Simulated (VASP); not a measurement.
# NaH (Pm-3m) in VASP: G0W0 quasiparticle levels with r2SCAN

Aim: the G0W0 quasiparticle levels of NaH with r2SCAN.

Program: VASP 6.6.1. These are calculated values, not measurements. Logs are shortened: lines on timing, memory, paths and dates and some standing lists are left out, and cuts for length are marked.

### 1 The cell of the first run

It takes space group Pm-3m (No. 221, cubic). The conventional cell has a = 2.932 Å, b = 2.932 Å, c = 2.932 Å, α = 90.00°, β = 90.00°, γ = 90.00°. Na (site symmetry m-3m) has 8 H at 2.54 Å and 6 Na at 2.93 Å within 3.4 Å. H (site symmetry m-3m) has 8 Na at 2.54 Å and 6 H at 2.93 Å within 3.4 Å.

### 2 G0W0 quasiparticle levels, r2SCAN

Contents of POSCAR:

```
NaH
1.0
    2.9323912055      0.0000000000      0.0000000000
    0.0000000000      2.9323912055      0.0000000000
    0.0000000000      0.0000000000      2.9323912055
Na H
1 1
Direct
    0.0000000000      0.0000000000      0.0000000000
    0.5000000000      0.5000000000      0.5000000000
```

Contents of INCAR.step1:

```
ALGO = Normal
EDIFF = 1E-8
ENCUT = 500
ISMEAR = 0
LASPH = True
LCHARG = False
LMIXTAU = True
LREAL = False
LWAVE = True
METAGGA = R2SCAN
NELM = 80
PREC = Accurate
SIGMA = 0.01
```

Contents of INCAR.step2:

```
ALGO = Exact
EDIFF = 1E-8
ENCUT = 500
ISMEAR = 0
ISTART = 1
LASPH = True
LCHARG = False
LMIXTAU = True
LOPTICS = True
LREAL = False
LWAVE = True
METAGGA = R2SCAN
NBANDS = 143
NELM = 1
PREC = Accurate
SIGMA = 0.01
```

Contents of INCAR.step3:

```
ALGO = EVGW0
EDIFF = 1E-8
ENCUT = 500
ENCUTGW = 180.0
ISMEAR = 0
ISTART = 1
LASPH = True
LCHARG = False
LMIXTAU = True
LREAL = False
LWAVE = False
METAGGA = R2SCAN
NBANDS = 143
NBANDSGW = 13
NELMGW = 1
NOMEGA = 48
PREC = Accurate
PRECFOCK = Fast
SIGMA = 0.01
```

Contents of KPOINTS:

```
k-points
0
Gamma
  6 6 6
```

Potentials or basis: VASP PAW PBE potentials, release 64 (Na_sv_GW, H_GW).

On the command line:

```console
$ cat potpaw_PBE.64/Na_sv_GW/POTCAR potpaw_PBE.64/H_GW/POTCAR > POTCAR
$ cp INCAR.step1 INCAR
$ mpirun -np 1 vasp_std > vasp.out
$ cp INCAR.step2 INCAR
$ mpirun -np 1 vasp_std > vasp.out
$ cp INCAR.step3 INCAR
$ mpirun -np 1 vasp_std > vasp.out
```

OUTCAR:

```text
EDIFF = 1E-8
   ENCUT = 500
   ENCUTGW = 180.0
   ISMEAR = 0
   ISTART = 1
   LASPH = True
   LREAL = False
   METAGGA = R2SCAN
   NELMGW = 1
   PREC = Accurate
   PRECFOCK = Fast

 ion  position               nearest neighbor table
   1  0.000  0.000  0.000-
   2  0.500  0.500  0.500-

  LATTYP: Found a simple cubic cell.
 ALAT       =     2.9323912055

  Lattice vectors:

 A1 = (   2.9323912055,   0.0000000000,   0.0000000000)
 A2 = (   0.0000000000,   2.9323912055,   0.0000000000)
 A3 = (   0.0000000000,   0.0000000000,   2.9323912055)

Analysis of symmetry for initial positions (statically):
=====================================================================
 Subroutine PRICEL returns:
 Original cell was already a primitive cell.

 Routine SETGRP: Setting up the symmetry group for a
 simple cubic supercell.

 Subroutine GETGRP returns: Found 48 space group operations
 (whereof 48 operations were pure point group operations)
 out of a pool of 48 trial point group operations.

The static configuration has the point symmetry O_h .

Analysis of symmetry for dynamics (positions and initial velocities):
=====================================================================
 Subroutine PRICEL returns:
 Original cell was already a primitive cell.

 Routine SETGRP: Setting up the symmetry group for a
 simple cubic supercell.

 Subroutine GETGRP returns: Found 48 space group operations
 (whereof 48 operations were pure point group operations)
 out of a pool of 48 trial point group operations.

The dynamic configuration has the point symmetry O_h .

 Subroutine INISYM returns: Found 48 space group operations
 (whereof 48 operations are pure point group operations),
 and found     1 'primitive' translations

----------------------------------------------------------------------------------------

                                     Primitive cell

  volume of cell :      25.2154

  direct lattice vectors                    reciprocal lattice vectors
     2.932391206  0.000000000  0.000000000     0.341018619  0.000000000  0.000000000
     0.000000000  2.932391206  0.000000000     0.000000000  0.341018619  0.000000000
     0.000000000  0.000000000  2.932391206     0.000000000  0.000000000  0.341018619

  length of vectors
     2.932391206  2.932391206  2.932391206     0.341018619  0.341018619  0.341018619

  position of ions in fractional coordinates (direct lattice)
     0.000000000  0.000000000  0.000000000
     0.500000000  0.500000000  0.500000000

  ion indices of the primitive-cell ions
   primitive index   ion index
                 1           1
                 2           2

----------------------------------------------------------------------------------------

 KPOINTS: k-points

Automatic generation of k-mesh.
 Grid dimensions read from file:
 generate k-points for:    6    6    6

 Generating k-lattice:

  Cartesian coordinates                     Fractional coordinates (reciprocal lattice)
     0.056836437  0.000000000  0.000000000     0.166666667  0.000000000  0.000000000
     0.000000000  0.056836437  0.000000000     0.000000000  0.166666667  0.000000000
     0.000000000  0.000000000  0.056836437     0.000000000  0.000000000  0.166666667

  Length of vectors
     0.056836437  0.056836437  0.056836437

  Shift w.r.t. Gamma in fractional coordinates (k-lattice)
     0.000000000  0.000000000  0.000000000

 Subroutine IBZKPT returns following result:
 ===========================================

 Found     20 irreducible k-points:

 Following reciprocal coordinates:
            Coordinates               Weight
  0.000000  0.000000  0.000000      1.000000
  0.166667  0.000000  0.000000      6.000000
  0.333333  0.000000  0.000000      6.000000
  0.500000  0.000000  0.000000      3.000000
  0.166667  0.166667  0.000000     12.000000
  0.333333  0.166667  0.000000     24.000000
[... 12 lines left out ...]
  0.500000  0.500000  0.333333      6.000000
  0.500000  0.500000  0.500000      1.000000
   k-points           NKPTS =     20   k-points in BZ     NKDIM =    216   number of bands    NBANDS=    143
   number of dos      NEDOS =    301   number of ions     NIONS =      2
   total plane-waves  NPLWV =  13824
   dimension x,y,z NGX =    24 NGY =   24 NGZ =   24
   dimension x,y,z NGXF=    48 NGYF=   48 NGZF=   48
   ions per type =               1   1
   NGX,Y,Z   is equivalent  to a cutoff of  13.61, 13.61, 13.61 a.u.
   NGXF,Y,Z  is equivalent  to a cutoff of  27.21, 27.21, 27.21 a.u.
 SYSTEM =  unknown system
   PREC   = accura    normal or accurate (medium, high low for compatibility)
   ISTART =      1    job   : 0-new  1-cont  2-samecut
   ICHARG =      0    charge: 1-file 2-atom 10-const
   ISPIN  =      1    spin polarized calculation?
   LNONCOLLINEAR =      F non collinear calculations
   LSORBIT =      F    spin-orbit coupling
   LASPH  =      T    aspherical Exc in radial PAW
   ENCUT  =  500.0 eV  36.75 Ry    6.06 a.u.   5.35  5.35  5.35*2*pi/ulx,y,z
   NELM   =     60;   NELMIN=  2; NELMDL=  0     # of ELM steps
   EDIFF  = 0.1E-07   stopping-criterion for ELM
   LREAL  =      F    real-space projection
   EDIFFG = 0.1E-06   stopping-criterion for IOM
   NSW    =      0    number of steps for IOM
   IBRION =     -1    ionic relax: 0-MD 1-quasi-New 2-CG
   NFREE  =      0    steps in history (QN), initial steepest desc. (CG)
   ISIF   =      0    stress and relaxation
   ISYM   =      3    0-nonsym 1-usesym 2-fastsym
   POTIM  = 0.5000    time-step for ionic-motion
   TEBEG  =    0.0;   TEEND  =   0.0 temperature during run
   PSTRESS=    0.0 pullay stress
   NELECT =      10.0000    total number of electrons
   NUPDOWN=      -1.0000    fix difference up-down
   EMIN   =  10.00;   EMAX   =-10.00  energy-range for DOS
   EFERMI =   0.00;   METHOD = LEGACY
   ISMEAR =     0;   SIGMA  =   0.01  broadening in eV -4-tet -1-fermi 0-gaus
   EFERMI_NEDOS =   21; number of points for ismear=-14 and -15
   IALGO  =     38    algorithm
   IMIX   =      4    mixing-type and parameters
     AMIX     =   0.40;   BMIX     =  1.00
     AMIX_MAG =   1.60;   BMIX_MAG =  1.00
  volume/ion in A,a.u.               =      12.61        85.08
  Fermi-wavevector in a.u.,A,eV,Ry     =   1.202780  2.272925 19.683278  1.446680
  Thomas-Fermi vector in A             =   2.338552
   LORBIT       =      0    0 simple, 1 ext, 2 COOP (PROOUT), +10 PAW based schemes
   METAGGA = R2SCAN    functional components
   LHFCALC =     T    Hartree Fock is set to
   PRECFOCK=fast      Normal, Fast or Accurate (Low or Medium for compatibility)
   ENCUT4O =  -1.0   cutoff for four orbital integrals eV
   NKREDX  =     1    reduce k-point grid by
   NKREDY  =     1    reduce k-point grid by
   NKREDZ  =     1    reduce k-point grid by
   AEXX    =    1.0000 exact exchange contribution
   HFSCREEN=    0.0000 screening length (either q_TF or 0.3 A-1)
   HFSCREENC=   0.0000 screening length for correlation (either q_TF or 0.3 A-1)
   ENCUTFOCK=  -1.0 apply spherical cutoff to Coloumb kernel
   IVDW    =     0    specifies the selected vdW correction
   LEPSILON=     F    determine dielectric tensor
   LRPA    =     F    only Hartree local field effects (RPA)
   LRPAFORCE           =     F    calculate RPA forces
   ENCUTGW             = 180.0    cutoff for response function in eV
   ENCUTGWSOFT         = 144.0    soft cutoff for Coulomb kernel in GW response function in eV
   ENCUTLF             =  -1.0    cutoff for local field effects
   NELMGW              =     1    number of iterations in solving QP/BSE equation
   NELMHF              =     1    number of iterations in the inner HF iteration
   NKREDLFX            =     1    NKREDLFY  =   1   NKREDLFZ  =   1
 non-spin polarized calculation
 Gauss-broadening in eV      SIGMA  =   0.01
  energy-cutoff  :      500.00
  volume of cell :       25.22
 maximum number of plane-waves:       656
 NGX is ok and might be reduce to    24
  NGX = 12; NGY = 12; NGZ = 12
   NGX = 11   NGY = 11   NGZ = 11
 maximum number of plane-waves:       150

 QP shifts <psi_nk| G(iteration)W_0 |psi_nk>: iteration 1
 for sc-GW calculations column KS-energies equals QP-energies in previous step
 and V_xc(KS)=  KS-energies - (<T + V_ion + V_H > + <T+V_H+V_ion>^1  + <V_x>^1)

 k-point   1 :       0.0000    0.0000    0.0000
  band No.  KS-energies  QP-energies   sigma(KS)   V_xc(KS)     V^pw_x(r,r')   Z            occupation Imag(sigma)

      1     -53.9944     -60.2651     -40.6466     -32.1759     -49.2691       0.7403       2.0000       0.6449
      2     -24.3615     -28.6109     -35.3875     -29.8469     -41.5781       0.7669       2.0000       0.3897
      3     -24.3615     -28.6109     -35.3875     -29.8469     -41.5781       0.7669       2.0000       0.3897
      4     -24.3615     -28.6109     -35.3875     -29.8469     -41.5781       0.7669       2.0000       0.3897
      5      -5.0966      -6.5975     -11.5706      -9.5515     -14.2157       0.7433       2.0000       0.6792
      6      10.6842      11.6771      -9.5970     -10.8864      -5.1602       0.7701       0.0000      -0.6236
      7      13.0900      13.2912      -5.6563      -5.9048      -1.3728       0.8094       0.0000      -0.7641
      8      13.0900      13.2912      -5.6563      -5.9048      -1.3728       0.8094       0.0000      -0.7641
      9      14.5672      15.3744      -6.9604      -7.9361      -2.7981       0.8273       0.0000      -0.8461
     10      14.5672      15.3744      -6.9604      -7.9361      -2.7981       0.8273       0.0000      -0.8461
     11      14.5672      15.3744      -6.9604      -7.9361      -2.7981       0.8273       0.0000      -0.8461
     12      28.6656      29.2622      -6.0628      -6.7439      -1.8010       0.8758       0.0000      -1.3563
     13      28.6656      29.2622      -6.0628      -6.7439      -1.8010       0.8758       0.0000      -1.3563

 k-point   2 :       0.1667    0.0000    0.0000
  band No.  KS-energies  QP-energies   sigma(KS)   V_xc(KS)     V^pw_x(r,r')   Z            occupation Imag(sigma)
[... 307 lines left out ...]
      1     -53.9559     -60.3153     -40.7039     -32.2407     -49.3285       0.7514       2.0000       0.6384
      2     -24.4829     -28.7019     -35.1399     -29.6086     -41.3204       0.7628       2.0000       0.3930
      3     -24.4829     -28.7019     -35.1399     -29.6086     -41.3204       0.7628       2.0000       0.3930
      4     -24.4829     -28.7019     -35.1399     -29.6086     -41.3204       0.7628       2.0000       0.3930
      5       1.0865      -0.2328     -13.4345     -11.7437     -14.4128       0.7803       2.0000       0.2030
      6       8.5650       9.2702      -6.1058      -6.9760      -2.6323       0.8103       0.0000      -0.3239
      7       8.5650       9.2702      -6.1058      -6.9760      -2.6323       0.8103       0.0000      -0.3239
      8       8.5650       9.2702      -6.1058      -6.9760      -2.6323       0.8103       0.0000      -0.3239
      9      11.3694      11.7660      -7.0955      -7.5924      -2.9808       0.7979       0.0000      -0.6261
     10      11.3694      11.7660      -7.0955      -7.5924      -2.9808       0.7979       0.0000      -0.6261
     11      11.3694      11.7660      -7.0955      -7.5924      -2.9808       0.7979       0.0000      -0.6261
     12      18.2492      20.1461      -7.9331     -10.1179      -3.5946       0.8682       0.0000      -1.0310
     13      34.3285      36.5448      -6.5729      -8.8267      -2.0763       0.9834       0.0000      -3.0696
```

Run time: 7.5 min. Hardware: 1 thread of Intel Xeon Platinum 8259CL at 2.50GHz (Skylake/Cascade Lake), shared host; peak memory 0.63 GiB.

What came out:

```yaml
Quasiparticle_gap: 3.56 eV
Least_direct_quasiparticle_gap: 7.29 eV
Band_gap_of_the_starting_levels_on_the_mesh: 1.37 eV
Least_direct_gap_of_the_starting_levels_on_the_mesh: 4.92 eV
```

Caveat: screening cutoff and mesh are small and nothing is extrapolated, so the quasiparticle values aren't converged.

Follow-up:

There is a warning in the output of the VASP run above:

```
Automatic setting of frequency mesh for GW failed. Frequency mesh
properly not suitable for determining QP energies. Consider
increasing number of kpoints.
```

The frequency grid, with NOMEGA = 48 and OMEGAMAX left to VASP, is too coarse for a Kohn–Sham gap of 1.37 eV. The warning speaks of k-points, but it appears when OMEGAMAX/NOMEGA is more than about half the Kohn–Sham gap, and a denser frequency grid ends it on the same k mesh.

The run was repeated with these lines in the INCAR, all else as before:

```
NOMEGA = 96
OMEGAMAX = 30
```

The warning no longer appears. A third run, with NOMEGA = 192, tests whether that is enough.

|  | first run | second run | third run |
| --- | --- | --- | --- |
| quasiparticle gap (eV) | 3.56 | 3.44 | 3.44 |
| least direct quasiparticle gap (eV) | 7.29 | 7.12 | 7.12 |

The coarse grid made the gap 0.12 eV too wide. Refining further doesn't move it, so about 3.44 eV is the value to keep from these settings. The k mesh, the bands and the response cutoff are unchanged, so this says nothing about their convergence.

All runs used VASP 6.6.1, the later ones in a build with local bug fixes that don't change this comparison. The second took 6.9 min on one core of an Intel Xeon Platinum 8259CL, on a shared host.
